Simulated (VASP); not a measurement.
Crystal: YTiS3.

```
Y Ti S
1.0
     5.07870    0.00000    0.00000
     0.00000    5.07870    0.00000
     0.00000    0.00000    5.07870
Y Ti S
1 1 3
Direct
  0.00000 0.00000 0.00000
  0.50000 0.50000 0.50000
  0.50000 0.50000 0.00000
  0.50000 0.00000 0.50000
  0.00000 0.50000 0.50000
```

| Item | Value |
| --- | --- |
| Program | VASP 6.6.1 |
| Task | relaxation of cell and atoms |
| Functional | LDA |
| Potentials or basis | VASP PAW LDA potentials, release 64 (Y_sv, Ti_sv, S) |
| Cutoff | 600 eV |
| k mesh | 4 × 4 × 4 |
| Occupations | fermi-dirac, width 0.02 eV |
| Spin | no spin polarisation |

At the start: pressure -16.7 GPa; volume 26.20 Å³/atom.

Problem. How do energy, volume and symmetry change on relaxing?

Solution. Over 3 steps the energy falls by 480.6 meV/atom and the volume is 19.19 Å³/atom (-26.8 %); space group Pm-3m (No. 221, to 0.05 Å).

The path:
```tsv
step	energy change (eV)	largest force (eV/Å)	pressure (GPa)	volume (Å³)
1	0.0000	0.0000	-16.67	131.00
2	-1.9948	0.0000	14.19	85.82
3	-2.4031	0.0000	-0.03	95.93
```

Final structure:
```cif
data_structure
_symmetry_space_group_name_H-M 'P 1'
_symmetry_Int_Tables_number 1
_cell_length_a 4.5777
_cell_length_b 4.5777
_cell_length_c 4.5777
_cell_angle_alpha 90.000
_cell_angle_beta 90.000
_cell_angle_gamma 90.000
_cell_volume 95.93
loop_
_atom_site_label
_atom_site_type_symbol
_atom_site_fract_x
_atom_site_fract_y
_atom_site_fract_z
_atom_site_occupancy
Y1 Y 0.00000 0.00000 0.00000 1
Ti1 Ti 0.50000 0.50000 0.50000 1
S1 S 0.50000 0.50000 0.00000 1
S2 S 0.50000 0.00000 0.50000 1
S3 S 0.00000 0.50000 0.50000 1
```

Caveat: the volume moved by over 15 % at a fixed basis, so the end points are rough.

Time and hardware: the LDA cell relaxation behind this (5 atoms in its input) needed 2.6 min of wall time on one MPI rank of AMD EPYC 7R43 (Zen 3). Command: `mpirun -np 1 vasp_std > vasp.out`. The host was shared with other jobs.

A closer look at the VASP input:

The output of the VASP run above holds a warning:

```
Your highest band is occupied at some k-points! Unless you are
performing a calculation for an insulator or semiconductor, without
unoccupied bands, you have included TOO FEW BANDS!! Please increase
the parameter NBANDS in file INCAR to ensure that the highest band
is unoccupied at all k-points. It is always recommended to include
a few unoccupied bands to accelerate the convergence of
molecular-dynamics runs (even for insulators or semiconductors),
since the presence of unoccupied bands improves wavefunction
prediction and helps to suppress 'band-crossings'.
```

With 24 bands the highest one wasn't always empty. A run without an empty band can't tell whether further states should be occupied, and if they should, its results are off.

The run was repeated with this line in the INCAR, all else as before:

```
NBANDS = 34
```

The warning no longer appears.

|  | first run | second run |
| --- | --- | --- |
| energy per atom, σ → 0 (eV) | -7.2619 | -7.2649 |
| relaxed volume per atom (Å³) | 19.19 | 19.18 |
| relaxed length of the first cell vector (Å) | 4.578 | 4.577 |

With the change the energy per atom falls by 0.0030 eV. As far as this setting goes, the second run's values are the better ones. But the second run ends far from its input cell, whose plane waves it kept, so it should be relaxed again from there. The other settings and the input cell are as before, and weren't tested.

Both runs used VASP 6.6.1, the later one in a build with local bug fixes that don't change this comparison. The second took 101 s on one core of an Intel Xeon 6975P-C, on a shared host.
